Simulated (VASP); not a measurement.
# GaN: convergence, G0W0 on PBEsol

GaN, Fm-3m (no. 225), 2 atoms in the cell. PBEsol, GW; PAW potentials Ga_d_GW, N_GW (PBE set). VASP 6.6.1.

Wanted: quasiparticle gap at the zone centre within 0.05 eV; correction of the gap between the band edges on the mesh within 0.05 eV.

GW scheme: G0W0; Iterations: 1.

Correction of the gap between the band edges on the mesh: the quasiparticle gap less the starting one, both between the band edges that the mesh holds (often an indirect gap), so it isn't the difference to the zone-centre gap.

POSCAR:
```
GaN
1.0
    0.0000000000      2.1352350000      2.1352350000
    2.1352350000      0.0000000000      2.1352350000
    2.1352350000      2.1352350000      0.0000000000
Ga N
1 1
Direct
    0.0000000000      0.0000000000      0.0000000000
    0.5000000000      0.5000000000      0.5000000000
```

The series start from Grid for exchange (PRECFOCK): Normal; Response cutoff (eV): 100; Band count: filled + 1.5 x plane waves under ENCUTGW; Orbital cutoff (eV): 500; k mesh: 3 3 3; Frequency points: 48; Groups of k points: 4. Each series keeps the choices made before it, and each single choice may use up half of a tolerance. Times cover all steps of a run.

## Grid for exchange (PRECFOCK)

| Grid for exchange (PRECFOCK) | Quasiparticle gap at the zone centre (eV) | Correction of the gap between the band edges on the mesh (eV) | Time (s) |
|---|---|---|---|
| Normal | 3.124 | 0.919 | 8.1 |
| Fast | 3.126 | 0.921 | 6.3 |
| Low | 3.126 | 0.921 | 6.1 |

Chosen: Normal; no other choice that stays within half of the tolerance saves 30 % of the time.

## Response cutoff (eV)

| Response cutoff (eV) | Quasiparticle gap at the zone centre (eV) | Correction of the gap between the band edges on the mesh (eV) | Time (s) |
|---|---|---|---|
| 100 | 3.124 | 0.919 | 8.1 |
| 130 | 3.163 | 0.934 | 10 |
| 160 | 3.187 | 0.947 | 12 |
| 200 | 3.189 | 0.936 | 14 |
| 250 | 3.183 | 0.922 | 19 |
| 300 | 3.167 | 0.905 | 24 |
| 400 (reference) | 3.162 | 0.898 | 35 |

Chosen: 250, the loosest value from which every tighter one stays within half of the tolerance.

## Band count

| Band count | Quasiparticle gap at the zone centre (eV) | Correction of the gap between the band edges on the mesh (eV) | Time (s) |
|---|---|---|---|
| filled + 0.15 x plane waves under ENCUTGW | 3.172 | 0.938 | 7.0 |
| filled + 0.3 x plane waves under ENCUTGW | 3.192 | 0.946 | 7.8 |
| filled + 0.6 x plane waves under ENCUTGW | 3.187 | 0.932 | 10 |
| filled + 1.0 x plane waves under ENCUTGW | 3.186 | 0.927 | 12 |
| filled + 1.5 x plane waves under ENCUTGW | 3.183 | 0.922 | 19 |
| filled + 2.0 x plane waves under ENCUTGW (reference) | 3.170 | 0.910 | 19 |

Chosen: filled + 0.6 x plane waves under ENCUTGW.

## Orbital cutoff (eV)

| Orbital cutoff (eV) | Quasiparticle gap at the zone centre (eV) | Correction of the gap between the band edges on the mesh (eV) | Time (s) |
|---|---|---|---|
| 450 | 3.178 | 0.929 | 8.9 |
| 500 | 3.187 | 0.932 | 10 |
| 600 | 3.184 | 0.928 | 12 |
| 700 (reference) | 3.183 | 0.928 | 12 |

Chosen: 450.

## k mesh

| k mesh | Quasiparticle gap at the zone centre (eV) | Correction of the gap between the band edges on the mesh (eV) | Time (s) |
|---|---|---|---|
| 3 3 3 | 3.178 | 0.929 | 8.9 |
| 4 4 4 | 3.283 | 1.004 | 17 |
| 6 6 6 (reference) | 3.317 | 0.977 | 81 |

Chosen: 6 6 6; the next looser run is off by more than half of the tolerance, so convergence isn't shown beyond this value.

## Frequency points

| Frequency points | Quasiparticle gap at the zone centre (eV) | Correction of the gap between the band edges on the mesh (eV) | Time (s) |
|---|---|---|---|
| 8 | 3.437 | 1.274 | 353 |
| 16 | 3.247 | 1.032 | 428 |
| 32 | 3.316 | 0.930 | 83 |
| 48 | 3.317 | 0.977 | 81 |
| 72 | 3.319 | 0.990 | 103 |
| 96 (reference) | 3.320 | 1.017 | 125 |

Chosen: 96; the next looser run is off by more than half of the tolerance, so convergence isn't shown beyond this value.

## Groups of k points

| Groups of k points | Quasiparticle gap at the zone centre (eV) | Correction of the gap between the band edges on the mesh (eV) | Time (s) |
|---|---|---|---|
| 4 | 3.320 | 1.017 | 125 |
| 2 | 3.320 | 1.017 | 136 |

Chosen: 4.

## All choices together

| Input | Quasiparticle gap at the zone centre (eV) | Correction of the gap between the band edges on the mesh (eV) | Time (s) |
|---|---|---|---|
| standard potentials, default cutoff and bands, no exact diagonalisation (naive) | – | – | 2.5 |
| chosen settings | 3.312 | 1.046 | 128 |
| reference settings throughout | 3.294 | 1.092 | 1482 |

The chosen settings stay within the tolerance of the reference run, but the reference itself isn't shown to be converged in: k mesh, Frequency points.

1 cheaper combination failed this check first and made the worst setting one step tighter.

## The input

INCAR.step1:
```
SYSTEM = GaN
PREC     = Accurate       ! precision mode
ENCUT    = 450            ! plane-wave cutoff, eV
ISMEAR   = 0              ! smearing method
SIGMA    = 0.05           ! smearing width, eV
LASPH    = .TRUE.         ! aspherical terms in the spheres
LREAL    = .FALSE.        ! projectors in reciprocal space
GGA      = PS             ! functional
ALGO     = Normal         ! electronic algorithm
EDIFF    = 1E-8           ! SCF threshold, eV
NELM     = 150            ! most SCF steps
LWAVE    = .TRUE.         ! write WAVECAR
LCHARG   = .FALSE.        ! write CHGCAR
KPAR     = 4             
```

INCAR.step2, as INCAR.step1 but for:
```
- ALGO = Normal
- NELM = 150
+ ALGO = Exact
+ NELM = 1
+ ISTART = 1
+ NBANDS = 144
+ LOPTICS = .TRUE.
```

INCAR.step3, as INCAR.step2 but for:
```
- ALGO = Exact
- NELM = 1
- EDIFF = 1E-8
- LWAVE = .TRUE.
- LOPTICS = .TRUE.
+ ALGO = EVGW0
+ NBANDSGW = 13
+ ENCUTGW = 300
+ NOMEGA = 96
+ PRECFOCK = Normal
+ LWAVE = .FALSE.
+ NELMGW = 1
```

KPOINTS:
```
Automatic mesh
0
Gamma
  6 6 6
  0 0 0
```

Commands (each step's output is kept before the next begins):
```
cat potpaw_PBE.64/Ga_d_GW/POTCAR potpaw_PBE.64/N_GW/POTCAR > POTCAR
cp INCAR.step1 INCAR
mpirun -np 4 vasp_std > vasp.out
cp INCAR.step2 INCAR
mpirun -np 4 vasp_std > vasp.out
cp INCAR.step3 INCAR
mpirun -np 4 vasp_std > vasp.out
```

Limits: the sum over empty states is short: their number is 0.6 times that of the plane waves under the response cutoff.

The chosen input took VASP 6.6.1 128 s on 4 cores (Intel Xeon 6975P-C (Granite Rapids)), a shared host.

## An input that fails: NOMEGA = 3

It runs to its end, but against the unchanged starting input it is off by 0.709 eV in the quasiparticle gap at the zone centre, 0.399 eV in the correction of the gap between the band edges on the mesh.

Frequency points: 48 becomes 3.

Changes against the starting input:
```
(step 3)
- NOMEGA = 48
+ NOMEGA = 3
```

Follow-up:

There is a warning in the output of one of the VASP runs behind these results (GaN, GW on PBEsol, 6×6×6 mesh):

```
Automatic setting of frequency mesh for GW failed. Frequency mesh
properly not suitable for determining QP energies. Consider
increasing number of kpoints.
```

The frequency grid, with NOMEGA = 96 and OMEGAMAX left to VASP, is too coarse for a Kohn–Sham gap of 0.29 eV. The warning speaks of k-points, but it appears when OMEGAMAX/NOMEGA is more than about half the Kohn–Sham gap, and a denser frequency grid ends it on the same k mesh.

The run was repeated with these lines in the INCAR, and nothing else changed:

```
NOMEGA = 224
OMEGAMAX = 30
```

The warning no longer appears. A third run, with NOMEGA = 336, tests whether that is enough.

|  | first run | second run | third run |
| --- | --- | --- | --- |
| quasiparticle gap (eV) | 1.34 | 1.31 | 1.31 |
| least direct quasiparticle gap (eV) | 3.31 | 3.28 | 3.28 |

Here the coarse grid did little harm: the three values of the gap lie within 0.03 eV, and those of the direct gap within 0.03 eV. That could only be known by checking. The k mesh, the bands and the response cutoff are unchanged, so this says nothing about their convergence.

All runs used VASP 6.6.1, the later ones in a build with local bug fixes that don't change this comparison. The second took 10.0 min on one core of an Intel Xeon 6975P-C, on a shared host.
